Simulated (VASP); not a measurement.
# Si7P (Fm-3m) in VASP: relaxation of cell and atoms with PBE

Aim: the relaxation of cell and atoms of Si7P with PBE.

All numbers are computed with VASP 6.6.1; they aren't measurements. Logs are shortened: lines on timing, memory, paths and dates and some standing lists are left out, and cuts for length are marked.

**1. The cell of the first run**

It takes space group Fm-3m (No. 225, cubic). Conventional cell: a = 7.832 Å, b = 7.832 Å, c = 7.832 Å, α = 90.00°, β = 90.00°, γ = 90.00°. Within 3.6 Å of Si (site symmetry m-3m) lie 12 Si at 2.77 Å. Within 3.6 Å of Si (site symmetry mmm) lie 10 Si at 2.77 Å and 2 P at 2.77 Å. Within 3.6 Å of P (site symmetry m-3m) lie 12 Si at 2.77 Å.

The cell was generated, and may not be a known phase.

**2. Relaxation of cell and atoms, PBE**

The input, INCAR:

```
SYSTEM = Si7P
PREC     = Accurate       ! precision mode
ENCUT    = 500            ! plane-wave cutoff, eV
EDIFF    = 1E-7           ! SCF threshold, eV
ISMEAR   = 0              ! smearing method
SIGMA    = 0.2            ! smearing width, eV
LREAL    = .FALSE.        ! projectors in reciprocal space
LASPH    = .TRUE.         ! aspherical terms in the spheres
NELM     = 120            ! most SCF steps
ALGO     = Normal         ! electronic algorithm
ISIF     = 3              ! what is computed and relaxed
LWAVE    = .FALSE.        ! write WAVECAR
LCHARG   = .FALSE.        ! write CHGCAR
GGA      = PE             ! functional
IBRION   = 2              ! ionic algorithm
NSW      = 36             ! ionic steps
EDIFFG   = -0.08          ! ionic threshold
GGA_COMPAT= .FALSE.      
NELMIN   = 4
```

The input, KPOINTS:

```
Automatic mesh
0
G
  4 4 4
  0 0 0
```

The input, POSCAR:

```
Si7P
1.0
    0.0000000000      3.9159218200      3.9159218200
    3.9159218200      0.0000000000      3.9159218200
    3.9159218200      3.9159218200      0.0000000000
Si P
7 1
Direct
    0.0000000000      0.0000000000      0.0000000000
    0.0000000000      0.5000000000      0.0000000000
    0.5000000000      0.0000000000      0.0000000000
    0.0000000000      0.5000000000      0.5000000000
    0.5000000000      0.0000000000      0.5000000000
    0.0000000000      0.0000000000      0.5000000000
    0.5000000000      0.5000000000      0.0000000000
    0.5000000000      0.5000000000      0.5000000000
```

Potentials or basis: VASP PAW PBE potentials, release 64 (Si, P).

Command:

```sh
cat potpaw_PBE.64/Si/POTCAR potpaw_PBE.64/P/POTCAR > POTCAR
mpirun -np 1 vasp_std > vasp.out
```

OUTCAR:

```text
SYSTEM = Si7P
   PREC = Accurate
   ENCUT = 500
   EDIFF = 1E-7
   ISMEAR = 0
   LREAL = .FALSE.
   LASPH = .TRUE.
   NELM = 120
   ISIF = 3
   GGA = PE
   IBRION = 2
   NSW = 36
   EDIFFG = -0.08
   NELMIN = 4

 ion  position               nearest neighbor table
   1  0.000  0.000  0.000-   2 2.77   3 2.77   6 2.77   4 2.77   5 2.77   6 2.77   2 2.77   4 2.77
                             7 2.77   3 2.77   5 2.77   7 2.77
   2  0.000  0.500  0.000-   1 2.77   4 2.77   7 2.77   4 2.77   6 2.77   8 2.77   1 2.77   3 2.77
                             6 2.77   3 2.77   7 2.77   8 2.77
   3  0.500  0.000  0.000-   1 2.77   5 2.77   7 2.77   5 2.77   6 2.77   8 2.77   2 2.77   7 2.77
                             8 2.77   1 2.77   2 2.77   6 2.77
   4  0.000  0.500  0.500-   2 2.77   6 2.77   8 2.77   1 2.77   2 2.77   7 2.77   1 2.77   5 2.77
                             6 2.77   5 2.77   7 2.77   8 2.77
   5  0.500  0.000  0.500-   3 2.77   6 2.77   8 2.77   1 2.77   3 2.77   7 2.77   4 2.77   7 2.77
                             8 2.77   1 2.77   4 2.77   6 2.77
   6  0.000  0.000  0.500-   1 2.77   4 2.77   5 2.77   1 2.77   2 2.77   3 2.77   2 2.77   4 2.77
                             8 2.77   3 2.77   5 2.77   8 2.77
   7  0.500  0.500  0.000-   2 2.77   3 2.77   8 2.77   4 2.77   5 2.77   8 2.77   1 2.77   3 2.77
                             5 2.77   1 2.77   2 2.77   4 2.77
   8  0.500  0.500  0.500-   4 2.77   5 2.77   7 2.77   2 2.77   3 2.77   7 2.77   3 2.77   5 2.77
                             6 2.77   2 2.77   4 2.77   6 2.77

  LATTYP: Found a face centered cubic cell.
 ALAT       =     7.8318436400

  Lattice vectors:

 A1 = (   0.0000000000,   3.9159218200,   3.9159218200)
 A2 = (   3.9159218200,   0.0000000000,   3.9159218200)
 A3 = (   3.9159218200,   3.9159218200,   0.0000000000)

Analysis of symmetry for initial positions (statically):
=====================================================================
 Subroutine PRICEL returns:
 Original cell was already a primitive cell.

 Routine SETGRP: Setting up the symmetry group for a
 face centered cubic supercell.

 Subroutine GETGRP returns: Found 48 space group operations
 (whereof 48 operations were pure point group operations)
 out of a pool of 48 trial point group operations.

The static configuration has the point symmetry O_h .

Analysis of symmetry for dynamics (positions and initial velocities):
=====================================================================
 Subroutine PRICEL returns:
[... 176 lines left out ...]
      0.00000      0.00000      0.00000         0.000000      0.000000      0.000000
      1.95796      0.00000      1.95796         0.000000      0.000000      0.000000
      0.00000      1.95796      1.95796         0.000000     -0.000000      0.000000
      3.91592      1.95796      1.95796         0.000000      0.000000      0.000000
      1.95796      3.91592      1.95796         0.000000      0.000000     -0.000000
      1.95796      1.95796      0.00000         0.000000     -0.000000      0.000000
      1.95796      1.95796      3.91592         0.000000      0.000000      0.000000
      3.91592      3.91592      3.91592        -0.000000     -0.000000     -0.000000
 -----------------------------------------------------------------------------------
    total drift:                                0.000000      0.000000      0.000000

  FREE ENERGIE OF THE ION-ELECTRON SYSTEM (eV)
  ---------------------------------------------------
  free  energy   TOTEN  =       -38.4727095548 eV

  energy  without entropy=      -38.3184575002  energy(sigma->0) =      -38.39558353

--------------------------------------- Ionic step        2  -------------------------------------------

 number of electron      33.0000002 magnetization

 Free energy of the ion-electron system (eV)
  ---------------------------------------------------
  ext. energy  EPLUGINS =         0.00000000
  ---------------------------------------------------
  free energy    TOTEN  =       -38.49408410 eV

  energy without entropy =      -38.35144943  energy(sigma->0) =      -38.42276677

 E-fermi :   9.9734     XC(G=0): -11.1813

 val. band max:        9.9284445590   @ k =   0.2500   0.0000   0.0000
 cond. band min:      10.0024480539   @ k =  -0.2500   0.2500   0.0000
 fundamental gap:      0.0740034950
 Fermi energy:         9.9734130580

 k-point     1 :       0.0000    0.0000    0.0000
  band No.  band energies     occupation
      1      -4.7414      2.00000
      2       0.4782      2.00000
      3       2.4134      2.00000
      4       2.4134      2.00000
      5       2.4134      2.00000
      6       2.8331      2.00000
[... 181 lines left out ...]
     20      11.9466      0.00000
     21      12.0026      0.00000

------------------------ aborting loop because EDIFF is reached ----------------------------------------

  FORCE on cell =-STRESS in cart. coord.  units (eV):
  Direction    XX          YY          ZZ          XY          YZ          ZX
  --------------------------------------------------------------------------------------
  -------------------------------------------------------------------------------------
  Total       -0.3757386     -0.3757386     -0.3757386     -0.0000000      0.0000000      0.0000000
  in kB       -5.1370221     -5.1370221     -5.1370221     -0.0000000      0.0000000      0.0000000
  external PRESSURE =      -5.1370221 kB  Pullay stress =       0.0000000 kB

 VOLUME and BASIS-vectors are now :
 -----------------------------------------------------------------------------
  energy-cutoff  :      500.00
  volume of cell :      117.19
      direct lattice vectors                 reciprocal lattice vectors
    -0.000000000  3.884051602  3.884051602    -0.128731554  0.128731554  0.128731554
     3.884051602 -0.000000000  3.884051602     0.128731554 -0.128731554  0.128731554
     3.884051602  3.884051602  0.000000000     0.128731554  0.128731554 -0.128731554

 POSITION                                       TOTAL-FORCE (eV/Angst)
 -----------------------------------------------------------------------------------
      3.88405     -0.00000      3.88405        -0.000000      0.000000      0.000000
      5.82608      3.88405      1.94203        -0.000000     -0.000000      0.000000
      3.88405      5.82608      1.94203        -0.000000      0.000000     -0.000000
      3.88405      1.94203      1.94203         0.000000     -0.000000     -0.000000
      1.94203      3.88405      1.94203        -0.000000     -0.000000     -0.000000
      1.94203      5.82608      3.88405        -0.000000     -0.000000     -0.000000
      1.94203      1.94203      3.88405         0.000000     -0.000000     -0.000000
      3.88405      3.88405      3.88405         0.000000      0.000000     -0.000000
 -----------------------------------------------------------------------------------
    total drift:                                0.000000      0.000000      0.000000

  FREE ENERGIE OF THE ION-ELECTRON SYSTEM (eV)
  ---------------------------------------------------
  free  energy   TOTEN  =       -38.4940841046 eV

  energy  without entropy=      -38.3514494290  energy(sigma->0) =      -38.42276677

 reached required accuracy - stopping structural energy minimisation
```

It took 38 s on 1 thread of Intel Xeon 8481C, shared host; peak memory 0.24 GiB.

What came out:

| Quantity | Value |
| --- | --- |
| Free energy | -38.4941 eV |
| Relaxed volume | 14.65 Å³/atom |
| Relaxed cell | a = 5.493 Å, b = 5.493 Å, c = 5.493 Å, α = 60.00°, β = 60.00°, γ = 60.00° |
| Space group after relaxing (to 0.1 Å) | Fm-3m (No. 225) |
| Energy gained by relaxing | 2.7 meV/atom |
| Ionic steps | 2 |
| Pressure after relaxing | -0.5 GPa |

The path:
```
step  energy change (eV)  largest force (eV/Å)  pressure (GPa)  volume (Å³)
   1              0.0000                0.0000           -1.80       120.10
   2             -0.0214                0.0000           -0.51       117.19
```

Final structure:
```
Si P
1.0
     0.00000    3.88405    3.88405
     3.88405    0.00000    3.88405
     3.88405    3.88405    0.00000
Si P
7 1
Direct
  0.00000 0.00000 0.00000
  0.00000 0.50000 0.00000
  0.50000 0.00000 0.00000
  0.00000 0.50000 0.50000
  0.50000 0.00000 0.50000
  0.00000 0.00000 0.50000
  0.50000 0.50000 0.00000
  0.50000 0.50000 0.50000
```

Caveat: the highest band isn't always empty, so the run may have too few bands.

Refining the calculation:

The output of the VASP run above holds a warning:

```
Your highest band is occupied at some k-points! Unless you are
performing a calculation for an insulator or semiconductor, without
unoccupied bands, you have included TOO FEW BANDS!! Please increase
the parameter NBANDS in file INCAR to ensure that the highest band
is unoccupied at all k-points. It is always recommended to include
a few unoccupied bands to accelerate the convergence of
molecular-dynamics runs (even for insulators or semiconductors),
since the presence of unoccupied bands improves wavefunction
prediction and helps to suppress 'band-crossings'.
```

With 21 bands the highest one wasn't always empty. A run without an empty band can't tell whether further states should be occupied, and if they should, its results are off.

So the calculation was run again with this line in the INCAR, all else as before:

```
NBANDS = 30
```

The warning no longer appears.

|  | first run | second run |
| --- | --- | --- |
| energy per atom, σ → 0 (eV) | -4.8028 | -4.8027 |
| relaxed volume per atom (Å³) | 14.65 | 14.66 |
| relaxed length of the first cell vector (Å) | 5.493 | 5.494 |

Here the values hardly move, which could only be known by checking.

Both runs used VASP 6.6.1, the later one in a build with local bug fixes. The second took 32 s on one core of an Intel Xeon 6975P-C, on a shared host.
